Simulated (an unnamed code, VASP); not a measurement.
# KCdN3O6 in two plane-wave programs

Aim: how closely do two programs agree when they are given the same cell, functional and k mesh? The cell is taken from a series of runs on this material, whose earlier steps may have relaxed, scaled, displaced or heated it; both programs get it as it stands.

Main program and level: unnamed code; plane waves, with VASP 6.6.1 beside it; PBEsol.

## Step 1: The structure

The structure is trigonal, space group R3 (No. 146). The conventional cell has a = 7.589 Å, b = 7.589 Å, c = 9.128 Å, α = 90.00°, β = 90.00°, γ = 120.00°. Nearest to K lie 12 O at 2.93 to 3.36 Å. Nearest to Cd lie 3 N at 2.44 Å and 6 O at 2.44 to 2.59 Å. N has 2 O at 1.24 to 1.25 Å nearest. Nearest to O lie 2 N at 1.25 to 3.22 Å and 2 Cd at 2.44 to 3.28 Å and 2 K at 3.00 to 3.23 Å. Nearest to O lie 4 N at 1.24 to 3.22 Å and 2 Cd at 2.59 to 3.25 Å and 2 K at 2.93 to 3.36 Å. Farther neighbours and most contacts between anions are not listed.

Coordinates:

```xyz
11
Lattice="3.7944 2.1907 3.0428 -3.7944 2.1907 3.0428 0.0000 -4.3813 3.0428" Properties=species:S:1:pos:R:3 pbc="T T T"
K     0.0000    0.0000    5.7497
Cd    0.0000    0.0000    1.0141
N    -0.1974   -1.8329    2.6109
N     1.6860    0.7455    2.6109
N    -1.4886    1.0874    2.6109
O     2.9060   -0.6614    5.4118
O    -0.8802    2.8474    5.4118
O    -2.0258   -2.1860    5.4118
O     0.5617   -1.8992    3.5922
O     1.3639    1.4360    3.5922
O    -1.9256    0.4632    3.5922
```

## Step 2: VASP: G0W0 gap, PBEsol

Quasiparticle shifts depend on high empty states and on the cores, so they are the hardest test of two PAW sets.

Lines of VASP's logs that name or quote its potential files are left out.

The run reads the wave functions of an earlier VASP run, which isn't shown here.

File INCAR:

```
SYSTEM = KCdN3O6
PREC = Accurate
ENCUT = 450
ISMEAR = 0
SIGMA = 0.01
LREAL = .FALSE.
GGA = PS
NBANDS = 673
ALGO = EVGW0
NELMGW = 1
ENCUTGW = 150
NOMEGA = 64
PRECFOCK = Fast
NBANDSGW = 48
LWAVE = .FALSE.
LCHARG = .FALSE.
```

File POSCAR:

```
KCdN3O6
1.0
    3.7943500000      2.1906689939      3.0428333333
   -3.7943500000      2.1906689939      3.0428333333
    0.0000000000     -4.3813379878      3.0428333333
K Cd N O
1 1 3 6
Direct
    0.6298638208      0.6298638208      0.6298638208
    0.1110904798      0.1110904798      0.1110904798
    0.1205576181      0.1725920174      0.5649139657
    0.5649139657      0.1205576181      0.1725920174
    0.1725920174      0.5649139657      0.1205576181
    0.9254650126      0.1595774153      0.6934888914
    0.6934888914      0.9254650126      0.1595774153
    0.1595774153      0.6934888914      0.9254650126
    0.3230400798      0.1750103625      0.6825003366
    0.6825003366      0.3230400798      0.1750103625
    0.1750103625      0.6825003366      0.3230400798
```

File KPOINTS:

```
Automatic mesh
0
Gamma
2 2 2
0 0 0
```

The projector-augmented-wave data sets are K_sv_GW, Cd_sv_GW, N_GW and O_GW (PBE family, release 64).

Launch:

```console
$ export OMP_NUM_THREADS=3
$ mpirun -np 1 vasp_std
```

Numbers of over 12 decimals in the logs are rounded to 6 here.

What it wrote:

```text
[banner, memory and clock lines left out]
running    1 mpi-ranks, on    1 nodes
 distrk:  each k-point on    1 cores,    1 groups
 distr:  one band on    1 cores,    1 groups
 Offloading initialized ...    1 GPUs detected
 POSCAR found type information on POSCAR K CdN O
 POSCAR found :  4 types and      11 ions
|                                                                             |
|               ----> ADVICE to this user running VASP <----                  |
|                                                                             |
|     You enforced a specific xc type in the INCAR file but a different       |
|     [... a line on the potential file left out ...]
|     I HOPE YOU KNOW WHAT YOU ARE DOING!                                     |
|                                                                             |

|                                                                             |
|           W    W    AA    RRRRR   N    N  II  N    N   GGGG   !!!           |
|           W    W   A  A   R    R  NN   N  II  NN   N  G    G  !!!           |
|           W    W  A    A  R    R  N N  N  II  N N  N  G       !!!           |
|           W WW W  AAAAAA  RRRRR   N  N N  II  N  N N  G  GGG   !            |
|           WW  WW  A    A  R   R   N   NN  II  N   NN  G    G                |
|           W    W  A    A  R    R  N    N  II  N    N   GGGG   !!!           |
|                                                                             |
|     The default for ENCUTGWSOFT is different in this version of VASP.       |
|     please manually set ENCUTGWSOFT =150 in the INCAR file.                 |
|                                                                             |

 LDA part: xc-table for (Slater+PW92), standard interpolation
 found WAVECAR, reading the header
 POSCAR, INCAR and KPOINTS ok, starting setup
 FFT: planning ... GRIDC
 FFT: planning ... GRID_SOFT
 FFT: planning ... GRID
 reading WAVECAR
 the WAVECAR file was read successfully
 initial charge from wavefunction

 The Fermi energy was updated, please check that it is located mid-gap
 values below the HOMO (VB) or above the LUMO (CB) will cause erroneous energies
 E-fermi :   2.6429

 calculate exact exchange contribution
 the WAVEDER file was read successfully
|                                                                             |
|           W    W    AA    RRRRR   N    N  II  N    N   GGGG   !!!           |
|           W    W   A  A   R    R  NN   N  II  NN   N  G    G  !!!           |
|           W    W  A    A  R    R  N N  N  II  N N  N  G       !!!           |
|           W WW W  AAAAAA  RRRRR   N  N N  II  N  N N  G  GGG   !            |
|           WW  WW  A    A  R   R   N   NN  II  N   NN  G    G                |
|           W    W  A    A  R    R  N    N  II  N    N   GGGG   !!!           |
|                                                                             |
|     Automatic setting of frequency mesh for GW failed. Frequency mesh       |
|     properly not suitable for determining QP energies. Consider             |
|     increasing number of kpoints.                                           |
|                                                                             |

energies w=
    0.000    0.000    1.093    0.000    2.183    0.000    3.268    0.000
    4.347    0.000    5.417    0.000    6.476    0.000    7.524    0.000
    8.559    0.000    9.580    0.000   10.588    0.000   11.582    0.000
   12.562    0.000   13.530    0.000   14.485    0.000   15.429    0.000
   16.364    0.000   17.289    0.000   18.207    0.000   19.120    0.000
   20.028    0.000   20.934    0.000   21.840    0.000   22.747    0.000
   23.658    0.000   24.575    0.000   25.500    0.000   26.436    0.000
   27.385    0.000   28.351    0.000   29.336    0.000   30.343    0.000
   31.377    0.000   32.441    0.000   33.540    0.000   34.678    0.000
   35.862    0.000   37.097    0.000   38.391    0.000   39.751    0.000
   41.187    0.000   42.710    0.000   44.331    0.000   46.065    0.000
   47.930    0.000   49.944    0.000   52.133    0.000   54.526    0.000
   57.157    0.000   60.070    0.000   63.319    0.000   66.971    0.000
   71.114    0.000   75.858    0.000   81.352    0.000   87.792    0.000
   95.449    0.000  104.709    0.000  116.131    0.000  130.565    0.000
  149.371    0.000  174.862    0.000  211.314    0.000  267.631    0.000
 responsefunction array rank=     642
 LDA part: xc-table for (Slater+PW92), standard interpolation

 allocating  64 responsefunctions rank=   642
 shmem allocating  64 responsefunctions rank=   642
 response function shared by NCSHMEM nodes    1
 Doing            64  frequencies on each core in blocks of            64
NQ=   1    0.0000    0.0000    0.0000,
|.........|.........|.........|.........|.........|.........|.........|.........
 performed        663000 updates of chi_q(r,r)
 total number of BLAS operations       2033.98 Gflops
NQ=   2    0.5000    0.0000    0.0000,
|.........|.........|.........|.........|.........|.........|.........|.........
 performed       1584000 updates of chi_q(r,r)
 total number of BLAS operations       4980.08 Gflops
NQ=   3    0.5000    0.5000    0.0000,
|.........|.........|.........|.........|.........|.........|.........|.........
 performed       2505000 updates of chi_q(r,r)
 total number of BLAS operations       8020.15 Gflops
NQ=   4    0.5000    0.5000    0.5000,
|.........|.........|.........|.........|.........|.........|.........|.........
 performed       3168000 updates of chi_q(r,r)
 total number of BLAS operations      10087.12 Gflops
 resolving degeneracies of screened two electron integrals

 calculate QP shifts <psi_nk| G(iteration)W_0 |psi_nk>: iteration 1
 entering main loop
```

OUTCAR, selected parts (step 2):

```text
ion  position               nearest neighbor table
   1  0.630  0.630  0.630-
   2  0.111  0.111  0.111-
   3  0.121  0.173  0.565-   9 1.24   6 1.25
   4  0.565  0.121  0.173-  10 1.24   7 1.25
   5  0.173  0.565  0.121-  11 1.24   8 1.25
   6  0.925  0.160  0.693-   3 1.25
   7  0.693  0.925  0.160-   4 1.25
   8  0.160  0.693  0.925-   5 1.25
   9  0.323  0.175  0.683-   3 1.24
  10  0.683  0.323  0.175-   4 1.24
  11  0.175  0.683  0.323-   5 1.24

  LATTYP: Found a trigonal (rhomboedric) cell.
 ALAT       =     5.3343188185
 COS(alpha) =    -0.0119215286

 Subroutine GETGRP returns: Found  3 space group operations
 (whereof  3 operations were pure point group operations)

The static configuration has the point symmetry C_3 .

 Found      4 irreducible k-points:

   k-points           NKPTS =      4   k-points in BZ     NKDIM =      8   number of bands    NBANDS=    673

   dimension x,y,z NGX =    40 NGY =   40 NGZ =   40
   dimension x,y,z NGXF=    80 NGYF=   80 NGZF=   80

   ENCUT  =  450.0 eV  33.07 Ry    5.75 a.u.   9.23  9.23  9.23*2*pi/ulx,y,z

   NELECT =      80.0000    total number of electrons

  energy-cutoff  :      450.00
  volume of cell :      151.76
      direct lattice vectors                 reciprocal lattice vectors
     3.794350000  2.190668994  3.042833333     0.131774876  0.076080260  0.109547023
    -3.794350000  2.190668994  3.042833333    -0.131774876  0.076080260  0.109547023
     0.000000000 -4.381337988  3.042833333     0.000000000 -0.152160520  0.109547023

 k-points in reciprocal lattice and weights: Automatic mesh
   0.00000000  0.00000000  0.00000000       0.125
   0.50000000  0.00000000  0.00000000       0.375
   0.50000000  0.50000000  0.00000000       0.375
   0.50000000  0.50000000  0.50000000       0.125

 E-fermi :   2.6429

 QP shifts <psi_nk| G(iteration)W_0 |psi_nk>: iteration 1
 for sc-GW calculations column KS-energies equals QP-energies in previous step
 and V_xc(KS)=  KS-energies - (<T + V_ion + V_H > + <T+V_H+V_ion>^1  + <V_x>^1)
 k-point   1 :       0.0000    0.0000    0.0000
  band No.  KS-energies  QP-energies   sigma(KS)   V_xc(KS)     V^pw_x(r,r')   Z            occupation Imag(sigma)
    ...
     37       0.0681      -1.4588     -22.0723     -20.0690     -26.3850       0.7622       2.0000       0.5150
     38       0.0681      -1.4588     -22.0723     -20.0690     -26.3850       0.7622       2.0000       0.5150
     39       1.5469       0.2624     -21.5014     -19.8468     -24.7738       0.7763       2.0000       0.3785
     40       1.5469       0.2624     -21.5014     -19.8468     -24.7738       0.7763       2.0000       0.3785
     41       3.8659       5.9737     -15.2233     -17.9501     -12.1554       0.7730       0.0000      -0.3570
     42       3.8659       5.9737     -15.2233     -17.9501     -12.1554       0.7730       0.0000      -0.3570
     43       3.9720       6.1187     -15.3073     -18.0908     -12.1557       0.7712       0.0000      -0.3724
     44       6.8221       8.3180     -14.1728     -16.0108     -10.8037       0.8139       0.0000      -0.3318
    ...

 k-point   2 :       0.5000    0.0000    0.0000
  band No.  KS-energies  QP-energies   sigma(KS)   V_xc(KS)     V^pw_x(r,r')   Z            occupation Imag(sigma)
    ...
     37      -0.0465      -1.5838     -21.7553     -19.7385     -26.0297       0.7623       2.0000       0.5205
     38       0.0268      -1.5007     -21.8987     -19.8952     -26.1955       0.7624       2.0000       0.5192
     39       0.3483      -1.0935     -19.8707     -18.0121     -23.2494       0.7757       2.0000       0.4635
     40       1.5422       0.2680     -21.4466     -19.8054     -24.6912       0.7763       2.0000       0.3758
     41       3.7388       5.8066     -14.9119     -17.5771     -11.8640       0.7758       0.0000      -0.3451
     42       3.8717       5.9707     -15.1601     -17.8744     -12.0853       0.7733       0.0000      -0.3560
     43       3.9556       6.1031     -15.2962     -18.0811     -12.1654       0.7711       0.0000      -0.3687
     44       6.5049       8.0061     -14.3894     -16.2325     -10.9099       0.8145       0.0000      -0.3236
    ...

 k-point   3 :       0.5000    0.5000    0.0000
  band No.  KS-energies  QP-energies   sigma(KS)   V_xc(KS)     V^pw_x(r,r')   Z            occupation Imag(sigma)
    ...
     37      -0.0463      -1.5775     -21.6807     -19.6723     -25.9409       0.7624       2.0000       0.5211
     38       0.2202      -1.2043     -19.5096     -17.6850     -22.6040       0.7807       2.0000       0.4441
     39       0.5141      -0.8732     -20.5074     -18.7243     -23.7862       0.7780       2.0000       0.4333
     40       0.6777      -0.7018     -20.6348     -18.8462     -24.1581       0.7712       2.0000       0.4471
     41       3.7605       5.8069     -15.0238     -17.6639     -12.0191       0.7751       0.0000      -0.3411
     42       3.8715       5.9874     -15.2089     -17.9466     -12.1217       0.7729       0.0000      -0.3576
     43       3.9787       6.1264     -15.3351     -18.1210     -12.2093       0.7709       0.0000      -0.3704
     44       6.1230       7.5982     -14.1550     -15.9626     -10.5883       0.8161       0.0000      -0.3115
    ...

 k-point   4 :       0.5000    0.5000    0.5000
  band No.  KS-energies  QP-energies   sigma(KS)   V_xc(KS)     V^pw_x(r,r')   Z            occupation Imag(sigma)
    ...
     37      -0.5851      -2.1917     -20.4529     -18.3654     -24.4819       0.7696       2.0000       0.5562
     38       0.6350      -0.7678     -20.8149     -18.9949     -24.3735       0.7708       2.0000       0.4466
     39       0.6350      -0.7678     -20.8149     -18.9949     -24.3735       0.7708       2.0000       0.4466
     40       0.7452      -0.6387     -20.6417     -18.8442     -24.1240       0.7699       2.0000       0.4412
     41       3.7455       5.7643     -15.0399     -17.6378     -12.0129       0.7771       0.0000      -0.3345
     42       3.9795       6.1160     -15.3954     -18.1683     -12.3001       0.7705       0.0000      -0.3676
     43       3.9795       6.1160     -15.3954     -18.1683     -12.3001       0.7705       0.0000      -0.3676
     44       5.6000       7.1291     -13.3266     -15.1928      -9.4651       0.8194       0.0000      -0.3199
    ...
```

The PAW data sets were made with PBE, which is usual practice but a small mismatch for other functionals.

## Correction: the frequency grid was too coarse

The log of VASP's run of step 2 flags a fault:

```text
 -----------------------------------------------------------------------------
|                                                                             |
|           W    W    AA    RRRRR   N    N  II  N    N   GGGG   !!!           |
|           W    W   A  A   R    R  NN   N  II  NN   N  G    G  !!!           |
|           W    W  A    A  R    R  N N  N  II  N N  N  G       !!!           |
|           W WW W  AAAAAA  RRRRR   N  N N  II  N  N N  G  GGG   !            |
|           WW  WW  A    A  R   R   N   NN  II  N   NN  G    G                |
|           W    W  A    A  R    R  N    N  II  N    N   GGGG   !!!           |
|                                                                             |
|     Automatic setting of frequency mesh for GW failed. Frequency mesh       |
|     properly not suitable for determining QP energies. Consider             |
|     increasing number of kpoints.                                           |
|                                                                             |
 -----------------------------------------------------------------------------
```

NOMEGA = 64 has to cover frequencies up to 268 eV, and near 10 eV its points are 1.01 eV apart. Its first step, 1.09 eV, is too large beside a starting gap of 2.19 eV. The warning suggests more k points, but the grid itself can be refined on the same mesh. Unless CSHIFT is set, fewer frequencies also mean a wider broadening of the response, and a wide broadening shifts the quasiparticle levels.

The rerun takes more frequencies, sets the end of the grid's dense part (OMEGAMAX), and fixes CSHIFT so that grid and broadening can be tested one at a time. After a fresh ground state and empty bands, the GW step runs with these changes:

```diff
-NBANDS = 673
+NBANDS = 675
-NOMEGA = 64
+NOMEGA = 384
+MAXMEM = 1400
+OMEGAMAX = 30
+CSHIFT = 0.2
```

MAXMEM only caps each rank's memory. NBANDS is rounded up to a multiple of the ranks. Started by `mpirun -np 27 vasp_std`, it gives these band edges in OUTCAR:

```text
 k-point   2 :       0.5000    0.0000    0.0000
  band No.  KS-energies  QP-energies   sigma(KS)   V_xc(KS)     V^pw_x(r,r')   Z            occupation Imag(sigma)
    ...
     40       1.5422       0.4624     -21.2573     -19.8054     -24.6913       0.7437       2.0000       0.0384
    ...
 k-point   4 :       0.5000    0.5000    0.5000
  band No.  KS-energies  QP-energies   sigma(KS)   V_xc(KS)     V^pw_x(r,r')   Z            occupation Imag(sigma)
    ...
     41       3.7455       5.5163     -15.2198     -17.6378     -12.0129       0.7323       0.0000      -0.0507
```

One finer run alone wouldn't show convergence, so it is part of a series:

| run | NOMEGA | OMEGAMAX (eV) | CSHIFT (eV) | spacing near 10 eV (eV) | grid warning | gap (eV) |
| --- | --- | --- | --- | --- | --- | --- |
| first run | 64 | default | default | 1.01 | yes | 5.496 |
| the same again | 64 | default | default | 1.01 | yes | 5.496 |
| test | 192 | 30 | 0.4 | 0.30 | no | 5.073 |
| test | 192 | 30 | 0.2 | 0.30 | no | 5.054 |
| rerun | 384 | 30 | 0.2 | 0.15 | no | 5.054 |

Doubling the grid from 192 to 384 points moves the gap by under 1 meV, and the warning is gone. Halving the broadening from 0.4 to 0.2 eV moves it by 19 meV. The rerun is thus converged in the frequency integration to about 0.02 eV. The first run was on 1 × NVIDIA H100 80GB HBM3 (shared with other runs) with 1 MPI rank × 3 threads of AMD EPYC 7R13 (Zen 3), shared host. The new runs used another build of VASP 6.6.1, on 27 MPI ranks of AMD EPYC (Zen 3) in a virtual machine, shared host.

The quasiparticle gap on this mesh is 5.05 eV, not 5.50 eV: the first grid put it 0.44 eV (9 %) too high. The smallest direct gap goes from 5.54 to 5.09 eV. Anything else that rests on VASP's first quasiparticle levels still carries the first grid's error. Convergence in the bands, the response cutoff and the k mesh is a separate matter, which this test doesn't settle.

(Continued in part 2 of 2.)

[Lines on the potential files, build, host, timing and source positions are cut from VASP's logs without a mark.]

[Logs are printed without paths, hosts, clocks, repeated set-up lines and the standing remarks that a program may print on its own settings, such as how far it seeks lower states.]

[Hosts, paths, dates, database ids (printed as entryN), source tags and the programs' standing remarks are cut or masked in the printed files.]

[VASP runs that did not converge can be left out without a line of their own.]
